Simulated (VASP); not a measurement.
Si2GeP3:

```
CELL_PARAMETERS angstrom
3.25916 0.00000 0.00000
0.00000 3.25916 0.00000
0.00000 0.00000 9.86754
ATOMIC_POSITIONS crystal
Si 0.50000 0.50000 0.32482
Si 0.50000 0.50000 0.67518
Ge 0.50000 0.50000 0.00000
P 0.00000 0.00000 0.83907
P 0.00000 0.00000 0.16093
P 0.00000 0.00000 0.50000
```

```yaml
Program: VASP 6.6.1
Task: relaxation of cell and atoms
Functional: PBE
Potentials_or_basis: VASP PAW PBE potentials, release 64 (Si, Ge_d, P)
Cutoff: 600 eV
k_mesh: 6 × 6 × 2
Occupations: gaussian, width 0.1 eV
Spin: no spin polarisation
```

At the start: pressure -8.6 GPa; volume 17.47 Å³/atom.

Problem. How do energy, volume and symmetry change on relaxing?

Solution. Over 11 steps the energy falls by 155.9 meV/atom and the volume is 15.51 Å³/atom (-11.2 %); space group P4/mmm (No. 123, to 0.05 Å).

The path:
```csv
step,energy change (eV),largest force (eV/Å),pressure (GPa),volume (Å³)
1,0.0000,0.7419,-8.58,104.81
2,-0.4487,1.0202,1.35,91.26
3,-0.4488,1.0798,0.87,91.56
4,-0.5630,1.0039,0.85,91.02
5,-0.7922,0.5008,2.88,89.40
6,-0.4073,1.1297,12.26,86.21
7,-0.8461,0.2311,4.46,88.72
8,-0.9224,0.0715,0.06,92.83
9,-0.9231,0.0621,-0.44,93.36
10,-0.9298,0.0572,-0.30,93.25
11,-0.9354,0.0322,0.01,93.03
```

Final structure:
```
CELL_PARAMETERS angstrom
3.14891 0.00000 0.00000
0.00000 3.14891 0.00000
0.00000 0.00000 9.38264
ATOMIC_POSITIONS crystal
Si 0.50000 0.50000 0.32689
Si 0.50000 0.50000 0.67311
Ge 0.50000 0.50000 0.00000
P 0.00000 0.00000 0.79548
P 0.00000 0.00000 0.20452
P 0.00000 0.00000 0.50000
```

Time and hardware: the PBE cell relaxation behind this (6 atoms in its input) took 24 min (wall time) on one MPI rank of virtual AMD Turin. Command: `mpirun -np 1 vasp_std > vasp.out`. The host was shared with other jobs.

A second look at the settings:

The output of the VASP run above holds a warning:

```
Your highest band is occupied at some k-points! Unless you are
performing a calculation for an insulator or semiconductor, without
unoccupied bands, you have included TOO FEW BANDS!! Please increase
the parameter NBANDS in file INCAR to ensure that the highest band
is unoccupied at all k-points. It is always recommended to include
a few unoccupied bands to accelerate the convergence of
molecular-dynamics runs (even for insulators or semiconductors),
since the presence of unoccupied bands improves wavefunction
prediction and helps to suppress 'band-crossings'.
```

With 22 bands the highest one wasn't always empty. A run without an empty band can't tell whether further states should be occupied, and if they should, its results are off.

So the calculation was run again with this line in the INCAR, all else as before:

```
NBANDS = 31
```

The warning no longer appears.

|  | first run | second run |
| --- | --- | --- |
| relaxed volume per atom (Å³) | 15.51 | 15.47 |
| relaxed length of the first cell vector (Å) | 3.149 | 3.143 |
| relaxed length of the third cell vector (Å) | 9.383 | 9.399 |

Here the values hardly move, which could only be known by checking.

Both runs used VASP 6.6.1, the later one in a build with local bug fixes. The second took 16 min on one core of an Intel Xeon Platinum 8375C, on a shared host.
